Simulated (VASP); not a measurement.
# AgI: dielectric tensor with r2SCAN

Crystal: AgI.

```
Ag I
1.0
     0.00000    3.28863    3.28863
     3.28863    0.00000    3.28863
     3.28863    3.28863    0.00000
Ag I
1 1
Direct
  0.00000 0.00000 0.00000
  0.25000 0.25000 0.25000
```

```yaml
Program: VASP 6.6.1
Task: dielectric tensor
Functional: r2SCAN
Potentials_or_basis: VASP PAW PBE potentials, release 64 (Ag, I)
Cutoff: 440 eV
k_mesh: 6 × 6 × 6
Occupations: gaussian, width 0.01 eV
Spin: no spin polarisation
Dipole_correction: no
Further_INCAR_settings: ALGO = Normal; EDIFF = 1e-08
```

- Band gap on the k mesh: 1.79 eV
- Electronic dielectric tensor (diagonal): 4.58
- Born charges (mean of the diagonal): Ag +1.23; I -1.23 e

Levels at points of the mesh, in eV from the valence-band top:
```
           k point  band 7  band 8  band 9  band 10  band 11  band 12
(0.00, 0.00, 0.00)    0.00    0.00    0.00     1.79     6.31     6.31
(0.50, 0.00, 0.00)   -2.80   -0.68   -0.68     3.22     6.71     6.71
(0.50, 0.50, 0.00)   -2.46   -1.70   -1.70     3.98     4.23     8.85
```

Electronic dielectric tensor:
```
4.58 0.00 0.00
0.00 4.58 0.00
0.00 0.00 4.58
```

Born effective charge tensors (e):
atom 1, Ag
```
1.23 0.00 0.00
0.00 1.23 0.00
0.00 0.00 1.23
```
atom 2, I
```
-1.23  0.00  0.00
 0.00 -1.23  0.00
 0.00  0.00 -1.23
```

Dipole moments of the cell (e·Å, modulo the quantum; the electronic one includes what the last applied field induces): ionic 11.510, 11.510, 11.510; electronic 0.004, 0.004, 0.018

Wall time 13 min on 1 thread of Intel(R) Xeon(R) 6975P-C (Granite Rapids), on a shared host, peak memory 0.37 GiB.

Caveat: spin-orbit coupling is left out, which moves the levels of the heavy elements. r2SCAN opens gaps a little over a GGA but as a rule still falls short of measured ones.

Refining the calculation:

The output of the VASP run above holds a warning:

```
One or more components of EFIELD_PEAD are too large for comfort. In
all probability, you are too near to the onset of Zener tunneling.
Possible SOLUTIONS:
) Choose a smaller electric field.
) Use a less dense grid of k-points.
```

The finite field is too strong for this gap and k mesh. Near the onset of Zener tunnelling the polarised state is no longer stable, and the response needn't be linear. A weaker field also needs a tight EDIFF, as the signal shrinks with it.

So the calculation was run again with this line in the INCAR, all else as before:

```
EFIELD_PEAD = 0.002 0.002 0.002
```

The warning no longer appears.

|  | first run | second run |
| --- | --- | --- |
| electronic dielectric constant, mean of the diagonal | 4.58 | 4.60 |
| largest Born charge in size, mean of the diagonal (e) | 1.23 | 1.28 |

With the change the largest Born charge rises by 0.05 e. The weaker field's signal is nearer the noise of the electronic convergence, so the difference is a guide to the uncertainty rather than a correction.

Both runs used VASP 6.6.1, the later one in a build with local bug fixes that don't change this comparison. The second took 29 min on one core of an Intel Xeon Platinum 8375C, on a shared host.

The run was launched with:

```sh
cat potpaw_PBE.64/Ag/POTCAR potpaw_PBE.64/I/POTCAR > POTCAR
mpirun -np 1 vasp_std > vasp.out
```
